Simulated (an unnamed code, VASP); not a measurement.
# GaSb in two plane-wave programs, part 2 of 2

One calculation is typed for both programs; each brings its own data sets. How far apart do they land? The cell is taken from a series of runs on this material, whose earlier steps may have relaxed, scaled, displaced or heated it; both programs get it as it stands.

VASP 6.6.1 and the unnamed code.

So far: The structure; VASP: dielectric response, r2SCAN.

## (3) the unnamed code: dielectric response, r2SCAN

Level of this step: the unnamed code beside VASP: Kohn-Sham DFT, plane waves, r2SCAN (unnamed code).

The unnamed code runs on its default PAW (the set named soft_2) files.

The same cell, functional and mesh now go to the unnamed code, which takes its cutoff from its data sets.

input.yaml

```yaml
crystal:
  lattice:
    - [0.0, 3.059, 3.059]
    - [3.059, 0.0, 3.059]
    - [3.059, 3.059, 0.0]
  atoms:
    - { symbol: Ga, position: [0.0, 0.0, 0.0] }
    - { symbol: Sb, position: [0.25, 0.25, 0.25] }
kpoints:
  mp_grid: { grid: [6, 6, 6] }
scf:
  occupations: { method: fixed }
hamiltonian:
  xc: r2scan
  pseudopotentials: { kind: paw }
dielectric: {}
```

Started as:

```bash
dft run input.yaml --threads 4 --pin off --max-ram 8192MiB --backend cpu --events-out ev --progress --plain --runs-dir out
```

Numbers of over 12 decimals in the logs are rounded to 6 here.

The program printed:

```text
Engine: dft, x86_64-unknown-linux-gnu
Pseudopotentials: kind: paw
Pseudopotential: Ga, paw, valence charge 13, recommended cutoff 500 eV (meta_gga), Ga.paw
Pseudopotential: Sb, paw, valence charge 15, recommended cutoff 500 eV (meta_gga), Sb.paw
Functional definition: r2SCAN
  parameter k0 = 0.174
  parameter k1 = 0.065
  parameter a1 = 4.9479
  exchange = r2scan_x(k0 = k0, k1 = k1, a1 = a1)
  correlation = r2scan_c
Crystal: 2 atoms, lattice volume = 57.249 Å³
Basis set: ecut = 500 eV, 1459 PW (Γ), exchange–correlation on 128×128×128 points (64 copies of the dense FFT grid, shifted against one another)
Bands: 18, of which v1, the nominal top of the filled ones, is band 14 counted from 1 (13 counted from 0)
Symmetry: 24 space group operations
k-points: 46 of 216 (irreducible under 4 space group operations, time reversal used)
Non-local potential: Ga, projectors of the file, l = 0: 2, l = 1: 2, l = 2: 3, l = 3: 1
Non-local potential: Sb, projectors of the file, l = 0: 2, l = 1: 2, l = 2: 2, l = 3: 2
PAW form: soft (Blöchl's): semilocal exchange-correlation on the pseudo side does not see the compensation charge
PAW frozen core: Ga, regenerated for the run's functional (the file was generated under x = pbe(κ = 0.804, μ = 0.219515), c = pbe(β = 0.066725))
PAW frozen core: Sb, regenerated for the run's functional (the file was generated under x = pbe(κ = 0.804, μ = 0.219515), c = pbe(β = 0.066725))
PAW one-centre angular grid: Ga, 590 points (default); XC on 160 Gauss nodes
PAW one-centre angular grid: Sb, 590 points (default); XC on 160 Gauss nodes
Initial density: superposition of atomic densities (neutral atoms: chi_scale 0, normalization atom), corrected by the library's trained network
Initial wavefunctions: pseudopotential atomic-orbital guess
Functional: x = r2scan, c = r2scan; τ floored in thin density (d = 2e-4 eV/Å³)
SCF iter   1: F=—  HF=-10289.829797 eV  |F-HF|=—  |Δ(HF+E_count)|=         —  Δρ=7.87e-3  dr2=1.43e-2  dr2_τ=3.33e-3  ethr=1.77e-3  ⟨swp⟩=5.0  Hψ=3631  notcnv=0  defer=77
preconditioner: auto → none  [insulator: Δε(μ)=0.391 eV  Ē_g=15.385 eV  n_scr=14 (ndim 8)  ℏωp=20.8 eV  f_vac=0.094  ε∞_Penn≈2.8]
SCF iter   2: F=—  HF=-10289.838973 eV  |F-HF|=—  |Δ(HF+E_count)|=   9.18e-3  Δρ=2.11e-3  dr2=1.99e-3  dr2_τ=3.80e-5  ethr=5.11e-5  ⟨swp⟩=2.9  Hψ=1760  notcnv=0  defer=86
SCF iter   3: F=—  HF=-10289.838415 eV  |F-HF|=—  |Δ(HF+E_count)|=   5.58e-4  Δρ=1.70e-3  dr2=5.26e-4  dr2_τ=8.02e-6  ethr=7.10e-6  ⟨swp⟩=2.0  Hψ=1342  notcnv=0  defer=84
SCF iter   4: F=—  HF=-10289.838654 eV  |F-HF|=—  |Δ(HF+E_count)|=   2.39e-4  Δρ=3.14e-4  dr2=2.00e-5  dr2_τ=6.07e-7  ethr=1.88e-6  ⟨swp⟩=2.1  Hψ=1069  notcnv=0  defer=84
SCF iter   5: F=—  HF=-10289.838653 eV  |F-HF|=—  |Δ(HF+E_count)|=   8.04e-7  Δρ=3.42e-5  dr2=7.42e-7  dr2_τ=9.05e-9  ethr=7.15e-8  ⟨swp⟩=3.1  Hψ=1473  notcnv=0  defer=24
SCF iter   6: F=—  HF=-10289.838654 eV  |F-HF|=—  |Δ(HF+E_count)|=   3.09e-7  Δρ=7.61e-6  dr2=1.88e-8  dr2_τ=5.67e-10  ethr=2.65e-9  ⟨swp⟩=2.0  Hψ=1228  notcnv=0  defer=22
SCF iter   7: F=—  HF=-10289.838654 eV  |F-HF|=—  |Δ(HF+E_count)|=   1.11e-8  Δρ=1.97e-6  dr2=1.28e-9  dr2_τ=4.23e-11  ethr=6.70e-11  ⟨swp⟩=2.0  Hψ=1472  notcnv=0  defer=22
SCF iter   8: F=-10289.838654 eV  HF=-10289.838654 eV  |F-HF|=3.27e-11  |Δ(HF+E_count)|=   1.93e-9  Δρ=1.78e-7  dr2=3.06e-11  dr2_τ=1.24e-13  ethr=1.00e-12  ⟨swp⟩=5.5  Hψ=3206  notcnv=0
SCF 1 converged in 8 iterations: F = -10289.838654 eV  dr2 = 3.06e-11
  greatest PAW one-centre occupation: 0.993 electrons in one spin orbital (limit 2), on the Ga atom at site 0 (counted from 0), in its partial waves of l = 2
NSCF: frozen V_eff on 2 k-points
DFPT response loops at Γ: preconditioner auto → none (the input reference at scf.mixing.eps_inf says where Resta's filter doesn't serve); β = 0.50; Broyden in place of MSR1
── the response to a field inside a basis, on 8×8×8 k-points: an SCF that follows is theirs, and a resumed run solves both again ──
Bands: 15, of which v1, the nominal top of the filled ones, is band 14 counted from 1 (13 counted from 0)
k-points: 60
Initial density: handed on by an earlier stage of this run
Initial wavefunctions: pseudopotential atomic-orbital guess (no wavefunctions were taken with the density)
Eigensolver: Dense (60 Hₖ)
SCF iter   1: F=—  HF=-10289.861920 eV  |F-HF|=—  |Δ(HF+E_count)|=         —  Δρ=5.44e-4  dr2=1.82e-4  dr2_τ=2.01e-6  ethr=1.00e-1
preconditioner: auto → none  [insulator: Δε(μ)=0.497 eV  Ē_g=12.937 eV  n_scr=14 (ndim 8)  ℏωp=20.8 eV  f_vac=0.089  ε∞_Penn≈3.6]
SCF iter   2: F=—  HF=-10289.861894 eV  |F-HF|=—  |Δ(HF+E_count)|=   2.65e-5  Δρ=2.63e-4  dr2=2.28e-5  dr2_τ=4.16e-7  ethr=6.50e-7
SCF iter   3: F=—  HF=-10289.861896 eV  |F-HF|=—  |Δ(HF+E_count)|=   2.11e-6  Δρ=7.79e-5  dr2=3.70e-6  dr2_τ=4.21e-8  ethr=8.13e-8
SCF iter   4: F=—  HF=-10289.861895 eV  |F-HF|=—  |Δ(HF+E_count)|=   1.08e-6  Δρ=2.63e-5  dr2=1.36e-7  dr2_τ=3.84e-9  ethr=1.32e-8
SCF iter   5: F=-10289.861895 eV  HF=-10289.861895 eV  |F-HF|=1.92e-9  |Δ(HF+E_count)|=   4.80e-8  Δρ=5.42e-6  dr2=8.74e-9  dr2_τ=1.86e-10  ethr=4.86e-10
SCF 1 converged in 5 iterations: F = -10289.861895 eV  dr2 = 8.74e-9
DFPT response loops at Γ: mixed as the last ones told, above
SCF converged after 8 iterations
Free energy (F): -10289.838654 eV
Harris-Foulkes:  -10289.838654 eV  (|F-HF|=3.27e-11)
Internal energy: -10289.838654 eV  (E = F + TS)
E sigma→0 (E₀):  -10289.838654 eV
Fermi energy:    7.525482 eV
--- Per-component energies (eV) ---
  E_band       = -279.472087
  E_kinetic    = 321.618720
  E_local      = -3917.234250  (includes V_loc(G=0)·N_el)
  E_nonlocal   = 790.387229
  E_hartree    = 1805.458561
  E_xc         = -189.298141
  E_vxc        = -161.713977  (∫ρ·V_xc dr)
  E_paw        = -6606.704558  (= ΣΔE_a)
  E_vpaw       = -933.501117  (= ΣTr[D̂ρ^β])
  E_aug_tail   = -0.000045  (compensation charges beyond the density's cutoff)
  E_vtau       = 10.054207  (kinetic-family band-sum trace: ∫τ·v_τ [+ j·A + Jᵃ·Aᵃ] dr)
  E_ewald      = -2493.919138
  E_core_change = -0.147033  (= ΣΔE_core)
  E_smearing   = -0.000000  (= −TS)
  E_closure    = 0.000000  (closes the sum)
  Σ components = -10289.838654   (vs F -10289.838654, Δ=0.00e0)
--- Band table (eV; the first three rows and the last of 46) ---
  k-point 0: bands = [... 10 lower, -4.3992, 7.5255, 7.5255, 7.5255, 7.9908, 10.5156, 10.5156, 10.5156]
  k-point 1: bands = [... 10 lower, -4.1013, 4.8308, 7.1055, 7.1055, 8.8404, 11.0859, 11.0859, 11.8480]
  k-point 2: bands = [... 10 lower, -3.3058, 2.2163, 6.5342, 6.5342, 8.4139, 11.5669, 11.5669, 14.4463]
  k-point 45: bands = [... 10 lower, -2.0602, 0.8897, 3.9516, 5.0685, 10.6648, 11.4676, 13.3406, 13.8689]
--- Dielectric response (ions clamped): 3 representative field directions + reference, inside a basis on a mesh of 512 k-points (Σ response iterations 15) ---
  ε∞ (high-frequency dielectric tensor):
       15.392694    -0.000000    -0.000000
       -0.000000    15.392694     0.000000
       -0.000000     0.000000    15.392694
  Born effective charges Z* (e; rows j = field, columns β = displacement):
    site 0:
         1.71411   -0.00000    0.00000
         0.00000    1.71411    0.00000
         0.00000    0.00000    1.71411
    site 1:
        -1.71411    0.00000   -0.00000
        -0.00000   -1.71411   -0.00000
        -0.00000   -0.00000   -1.71411
  Z* charge neutrality: 6.517e-4 e pre-enforcement
  solved inside a basis spanned on kpoints, on 8×8×8 k-points transformed towards the longest dipole: ε∞ is read to err by 4.6e-2, Z* by 1.6e-2 e (field_mesh: kpoints solves on kpoints); Z* is corrected for what the basis lacks
```

It took 22 s on 4 threads of Intel Xeon Platinum 8488C (Sapphire Rapids), shared host; peak memory 1 GiB.

Reading the cycles: dr2 is the Hartree energy of the density residual (eV), the measure of convergence; HF is the Harris–Foulkes estimate of the energy, which meets the free energy F at convergence.

## (4) Differences

Known differences besides the potentials themselves: VASP keeps PBE cores, the unnamed code makes them for the functional; fixed occupations in the unnamed code, narrow Gaussian smearing in VASP; VASP's response is taken on the typed mesh, the unnamed code refines its own for the field response alone; the data sets hold 28 valence electrons in the unnamed code (on its default PAW (the set named soft_2) files) and 18 in VASP; the cutoff is 500 eV in the unnamed code and 440 eV in VASP; VASP takes ε∞ from a finite field, the unnamed code from linear response. Total energies have different zeros and are not compared.

Both answers:

| quantity | unnamed code | VASP | difference |
| --- | --- | --- | --- |
| ε∞ xx | 15.39 | 14.51 | +6.09 % |
| ε∞ yy | 15.39 | 14.51 | +6.09 % |
| ε∞ zz | 15.39 | 14.51 | +6.09 % |

## (5) Summary of results

* difference in ε∞ xx (dielectric response, r2SCAN): 6.1 %

The difference in ε∞ xx is 6.1 % (dielectric response, r2SCAN), beyond the 5 % picked in this series as the mark of a large difference. The data sets hold unlike numbers of valence electrons (28 in the unnamed code and 18 in VASP), so part of the differences may come from the potentials. What causes the difference of the dielectric response, r2SCAN pair stays open here. How closely two codes agree says nothing of how well the functional describes the real material.

## Correction: the field's strength, and how tightly its response was converged and too coarse a k mesh for the dielectric tensor

The run discussed here is shown in an earlier part, not in this one.

The log of VASP's dielectric run of GaSb at r2SCAN has this warning:

```text
 -----------------------------------------------------------------------------
|                                                                             |
|           W    W    AA    RRRRR   N    N  II  N    N   GGGG   !!!           |
|           W    W   A  A   R    R  NN   N  II  NN   N  G    G  !!!           |
|           W    W  A    A  R    R  N N  N  II  N N  N  G       !!!           |
|           W WW W  AAAAAA  RRRRR   N  N N  II  N  N N  G  GGG   !            |
|           WW  WW  A    A  R   R   N   NN  II  N   NN  G    G                |
|           W    W  A    A  R    R  N    N  II  N    N   GGGG   !!!           |
|                                                                             |
|     One or more components of EFIELD_PEAD are too large for comfort. In     |
|     all probability, you are too near to the onset of Zener tunneling.      |
|                                                                             |
|          e |E dot A_1| =  0.00000 > 1/10, E_g/N_1 =  0.00749                |
|          e |E dot A_2| =  0.03059 > 1/10, E_g/N_2 =  0.00749                |
|          e |E dot A_3| =  0.03059 > 1/10, E_g/N_3 =  0.00749                |
|                                                                             |
|     Possible SOLUTIONS:                                                     |
|      ) Choose a smaller electric field.                                     |
|      ) Use a less dense grid of k-points.                                   |
|                                                                             |
 -----------------------------------------------------------------------------
```

A finite field only has a stable state while its potential drop over the cells that the k mesh samples stays well below the gap. This field is past VASP's margin for that.

The dielectric tensor of the same run comes from a 6×6×6 mesh. It converges far more slowly with the k mesh than the energy does, because the transitions with the least energy weigh most and often lie in a small part of the zone. VASP doesn't warn of that, so only denser meshes can show it.

The rerun applies a weaker field and has a denser mesh. A weak field changes the energy so little that EDIFF has to be far tighter too. Changes to INCAR:

```diff
-EDIFF = 1E-08
+EDIFF = 1E-11
-NELM = 120
+NELM = 500
+EFIELD_PEAD = 0.001 0.001 0.001
```

KPOINTS:

```
Automatic mesh
0
Gamma
12 12 12
0 0 0
```

VASP rounds the bands to 16 for these ranks. The runs side by side:

| run | field (eV/Å) | k mesh | ε∞ xx |
| --- | --- | --- | --- |
| first run | 0.01 | 6×6×6 | 14.509 |
| tighter thresholds | 0.01 | 6×6×6 | 14.611 |
| test | 0.002 | 9×9×9 | 15.011 |
| rerun | 0.001 | 12×12×12 | 15.195 |

The series hasn't fully settled: in its last step ε∞ xx goes from 15.011 to 15.195 (+1.2 %), so the rerun is still uncertain by at least that much. The warning on the field is gone from the rerun's log. The first run was on 2 MPI ranks of Intel Xeon Platinum 8488C (Sapphire Rapids), shared host. The new runs used another build of VASP 6.6.1, on 16 MPI ranks of AMD EPYC (Zen 4) in a virtual machine, shared host.

ε∞ xx goes from 14.509 to 15.195 (+4.7 %). The new values replace the first ones. The other numbers above are still those of the first settings.

Beside the unnamed code, whose run is unchanged and keeps its own mesh (differences are the unnamed code less VASP):

| quantity | unnamed code | VASP, first | VASP, rerun | difference, first | difference, rerun |
| --- | --- | --- | --- | --- | --- |
| ε∞ xx | 15.393 | 14.509 | 15.195 | +0.884 | +0.198 |

The rerun lies closer to the unnamed code, so VASP's set-up was at least part of the first difference there.

[Lines on the potential files, build, host, timing and source positions are cut from VASP's logs without a mark.]

[Logs are printed without paths, hosts, clocks, repeated set-up lines and the standing remarks that a program may print on its own settings, such as how far it seeks lower states.]

[Hosts, paths, dates, database ids (printed as entryN), source tags and the programs' standing remarks are cut or masked in the printed files.]

[VASP runs that did not converge can be left out without a line of their own.]
